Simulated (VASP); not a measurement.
# Ce3CoBr3 (Pm-3m) in VASP: settings compared, part 2 of 2

VASP 6.6.1. Earlier steps stand in the parts before.

## Step 3: Single point, PBEsol

This run uses another cell than the first one, of 27.55 Å³/atom.

Contents of INCAR:

```
SYSTEM = Ce3CoBr3
ALGO     = Normal         ! electronic algorithm
EDIFF    = 1E-7           ! SCF threshold, eV
ENCUT    = 520            ! plane-wave cutoff, eV
GGA      = PS             ! functional
ISIF     = 2              ! what is computed and relaxed
ISMEAR   = -1             ! smearing method
LASPH    = .True.         ! aspherical terms in the spheres
LCHARG   = .True.         ! write CHGCAR
LELF     = .True.         ! ELF
LREAL    = .False.        ! projectors in reciprocal space
LVHAR    = .True.       
LWAVE    = .False.        ! write WAVECAR
NBANDS   = 42             ! bands
NELM     = 80             ! most SCF steps
PREC     = Accurate       ! precision mode
SIGMA    = 0.1            ! smearing width, eV
```

Contents of KPOINTS:

```
k-points
0
Gamma
  3 3 3
  0 0 0
```

Contents of POSCAR:

```
Ce3CoBr3
1.0
    5.7773467753      0.0000000000      0.0000000000
    0.0000000000      5.7773467753      0.0000000000
    0.0000000000      0.0000000000      5.7773467753
Ce Co Br
3 1 3
Direct
    0.5000000000      0.5000000000      0.0000000000
    0.0000000000      0.5000000000      0.5000000000
    0.5000000000      0.0000000000      0.5000000000
    0.5000000000      0.5000000000      0.5000000000
    0.5000000000      0.0000000000      0.0000000000
    0.0000000000      0.5000000000      0.0000000000
    0.0000000000      0.0000000000      0.5000000000
```

Potentials or basis: VASP PAW PBE potentials, release 64 (Ce, Co, Br).

Launch:

```sh
> cat potpaw_PBE.64/Ce/POTCAR potpaw_PBE.64/Co/POTCAR potpaw_PBE.64/Br/POTCAR > POTCAR
> mpirun -np 1 vasp_std > vasp.out
```

OUTCAR:

```text
SYSTEM = Ce3CoBr3
   EDIFF = 1E-7
   ENCUT = 520
   GGA = PS
   ISIF = 2
   ISMEAR = -1
   LASPH = .True.
   LREAL = .False.
   NELM = 80
   PREC = Accurate

 ion  position               nearest neighbor table
   1  0.500  0.500  0.000-   4 2.89   5 2.89   6 2.89   4 2.89   5 2.89   6 2.89
   2  0.000  0.500  0.500-   4 2.89   6 2.89   7 2.89   6 2.89   7 2.89   4 2.89
   3  0.500  0.000  0.500-   4 2.89   5 2.89   7 2.89   5 2.89   4 2.89   7 2.89
   4  0.500  0.500  0.500-   1 2.89   2 2.89   3 2.89   1 2.89   3 2.89   2 2.89
   5  0.500  0.000  0.000-   1 2.89   3 2.89   3 2.89   1 2.89
   6  0.000  0.500  0.000-   1 2.89   2 2.89   2 2.89   1 2.89
   7  0.000  0.000  0.500-   2 2.89   3 2.89   2 2.89   3 2.89

  LATTYP: Found a simple cubic cell.
 ALAT       =     5.7773467753

  Lattice vectors:

 A1 = (   5.7773467753,   0.0000000000,   0.0000000000)
 A2 = (   0.0000000000,   5.7773467753,   0.0000000000)
 A3 = (   0.0000000000,   0.0000000000,   5.7773467753)

Analysis of symmetry for initial positions (statically):
=====================================================================
 Subroutine PRICEL returns:
 Original cell was already a primitive cell.

 Routine SETGRP: Setting up the symmetry group for a
 simple cubic supercell.

 Subroutine GETGRP returns: Found 48 space group operations
 (whereof 48 operations were pure point group operations)
 out of a pool of 48 trial point group operations.

The static configuration has the point symmetry O_h .

Analysis of symmetry for dynamics (positions and initial velocities):
=====================================================================
 Subroutine PRICEL returns:
 Original cell was already a primitive cell.

 Routine SETGRP: Setting up the symmetry group for a
 simple cubic supercell.

 Subroutine GETGRP returns: Found 48 space group operations
 (whereof 48 operations were pure point group operations)
 out of a pool of 48 trial point group operations.

The dynamic configuration has the point symmetry O_h .
[... 111 lines left out ...]
  Thomas-Fermi vector in A             =   2.281836
   LORBIT       =      0    0 simple, 1 ext, 2 COOP (PROOUT), +10 PAW based schemes
   GGA     = PS    functional components
   LHFCALC =     F    Hartree Fock is set to
   AEXX    =    0.0000 exact exchange contribution
   IVDW    =     0    specifies the selected vdW correction
   LEPSILON=     F    determine dielectric tensor
   LRPA    =     F    only Hartree local field effects (RPA)
 non-spin polarized calculation
  energy-cutoff  :      520.00
  volume of cell :      192.83
 maximum number of plane-waves:      5205
 NGX is ok and might be reduce to    48
   NGX = 21   NGY = 21   NGZ = 21

 number of electron      66.0000007 magnetization

 Free energy of the ion-electron system (eV)
  ---------------------------------------------------
  ext. energy  EPLUGINS =         0.00000000
  ---------------------------------------------------
  free energy    TOTEN  =       -39.64720666 eV

  energy without entropy =      -38.91363262  energy(sigma->0) =      -39.28041964

 E-fermi :   6.2821     XC(G=0):  -9.8376

 val. band max:        6.2345427120   @ k =   0.3333   0.0000   0.0000
 cond. band min:       6.3294670188   @ k =   0.3333   0.0000   0.0000
 fundamental gap:      0.0949243068
 Fermi energy:         6.2821407065

 k-point     1 :       0.0000    0.0000    0.0000
  band No.  band energies     occupation
      1     -28.5862      2.00000
      2     -28.5217      2.00000
      3     -28.5217      2.00000
      4     -11.8254      2.00000
      5     -11.8254      2.00000
      6     -11.8254      2.00000
[... 169 lines left out ...]
     41       6.5770      0.09964
     42       6.6085      0.07371

------------------------ aborting loop because EDIFF is reached ----------------------------------------

  FORCE on cell =-STRESS in cart. coord.  units (eV):
  Direction    XX          YY          ZZ          XY          YZ          ZX
  --------------------------------------------------------------------------------------
  -------------------------------------------------------------------------------------
  Total       -0.2976006     -0.2976006     -0.2976006      0.0000000      0.0000000     -0.0000000
  in kB       -2.4726298     -2.4726298     -2.4726298      0.0000000      0.0000000     -0.0000000
  external PRESSURE =      -2.4726298 kB  Pullay stress =       0.0000000 kB

 VOLUME and BASIS-vectors are now :
 -----------------------------------------------------------------------------
  energy-cutoff  :      520.00
  volume of cell :      192.83
      direct lattice vectors                 reciprocal lattice vectors
     5.777346775  0.000000000  0.000000000     0.173089835  0.000000000  0.000000000
     0.000000000  5.777346775  0.000000000     0.000000000  0.173089835  0.000000000
     0.000000000  0.000000000  5.777346775     0.000000000  0.000000000  0.173089835

 POSITION                                       TOTAL-FORCE (eV/Angst)
 -----------------------------------------------------------------------------------
      2.88867      2.88867      0.00000         0.000000      0.000000      0.000000
      0.00000      2.88867      2.88867         0.000000      0.000000      0.000000
      2.88867      0.00000      2.88867         0.000000      0.000000      0.000000
      2.88867      2.88867      2.88867         0.000000      0.000000      0.000000
      2.88867      0.00000      0.00000         0.000000      0.000000      0.000000
      0.00000      2.88867      0.00000         0.000000      0.000000      0.000000
      0.00000      0.00000      2.88867         0.000000      0.000000      0.000000
 -----------------------------------------------------------------------------------
    total drift:                                0.000000      0.000000     -0.000000

  FREE ENERGIE OF THE ION-ELECTRON SYSTEM (eV)
  ---------------------------------------------------
  free  energy   TOTEN  =       -39.6472066556 eV

  energy  without entropy=      -38.9136326195  energy(sigma->0) =      -39.28041964
```

OSZICAR:

```text
N       E                     dE             d eps       ncg     rms          rms(c)
DAV:   1     0.703420188843E+03    0.70342E+03   -0.26917E+04   336   0.178E+03
DAV:   2     0.150331818332E+03   -0.55309E+03   -0.52804E+03   384   0.362E+02
DAV:   3    -0.231206564434E+02   -0.17345E+03   -0.16937E+03   480   0.189E+02
[... 41 lines left out ...]
DAV:  45    -0.396472064763E+02   -0.18970E-06   -0.18468E-06   240   0.922E-04    0.341E-03
DAV:  46    -0.396472066795E+02   -0.20322E-06   -0.14441E-06   240   0.104E-03    0.380E-03
DAV:  47    -0.396472066524E+02    0.27083E-07   -0.11634E-06   240   0.123E-03    0.299E-03
DAV:  48    -0.396472066001E+02    0.52305E-07   -0.11488E-06   304   0.202E-03    0.171E-03
DAV:  49    -0.396472066556E+02   -0.55532E-07   -0.73965E-07   240   0.171E-03
   1 F= -.39647207E+02 E0= -.39280420E+02  d E =-.733574E+00
```

stdout:

```text
POSCAR found type information on POSCAR CeCoBr
 POSCAR found :  3 types and       7 ions
 scaLAPACK will be used
 -----------------------------------------------------------------------------
|                                                                             |
[... 28 lines left out ...]
|     molecular-dynamics runs (even for insulators or semiconductors),        |
|     since the presence of unoccupied bands improves wavefunction            |
|     prediction and helps to suppress 'band-crossings'.                      |
|                                                                             |
 -----------------------------------------------------------------------------
```

Wall time 2.2 min (1 thread of Intel Xeon Platinum 8488C (Sapphire Rapids), shared host); peak memory 0.34 GiB.

What came out:

| Property | Result |
| --- | --- |
| Free energy | -39.6472 eV |
| Pressure | -0.2 GPa |
| Band gap on the k mesh | zero (bands 33 and 34 overlap by 0.08 eV) |

Levels at points of the mesh, in eV from the Fermi level:
| k point | band 31 | band 32 | band 33 | band 34 | band 35 | band 36 |
| --- | --- | --- | --- | --- | --- | --- |
| (0.00, 0.00, 0.00) | 0.13 | 0.13 | 0.13 | 0.21 | 0.32 | 0.32 |

Caveat: the k points lie up to 0.36 Å⁻¹ apart; the highest band isn't always empty, so the run may have too few bands; the PAW data sets were made with another functional, which shifts forces and pressure a little; spin-orbit coupling is left out, which moves the levels of the heavy elements; the run has no spin polarisation; semilocal functionals describe open f shells poorly, which spoils levels, moments and volumes. Spin polarisation is off, so any magnetic state and its effect on volume and gap are missing.

The gap in the log of VASP goes by the Fermi energy; the results here count the filled bands.

Refining the calculation:

There is a warning in the output of one of the VASP runs behind these results (Ce3CoBr3, PBEsol, 3×3×3 mesh):

```
Your highest band is occupied at some k-points! Unless you are
performing a calculation for an insulator or semiconductor, without
unoccupied bands, you have included TOO FEW BANDS!! Please increase
the parameter NBANDS in file INCAR to ensure that the highest band
is unoccupied at all k-points. It is always recommended to include
a few unoccupied bands to accelerate the convergence of
molecular-dynamics runs (even for insulators or semiconductors),
since the presence of unoccupied bands improves wavefunction
prediction and helps to suppress 'band-crossings'.
```

With 42 bands the highest one wasn't always empty. A run without an empty band can't tell whether further states should be occupied, and if they should, its results are off.

So the calculation was run again with this line in the INCAR, and nothing else changed:

```
NBANDS = 59
```

The warning no longer appears.

|  | first run | second run |
| --- | --- | --- |
| energy per atom, σ → 0 (eV) | -5.6115 | -5.6096 |
| pressure (GPa) | -0.25 | -0.19 |

Here the changes are small in absolute terms, which could only be known by checking.

Both runs used VASP 6.6.1, the later one in a build with local bug fixes. The second took 96 s on one core of an Intel Xeon 6975P-C, on a shared host.
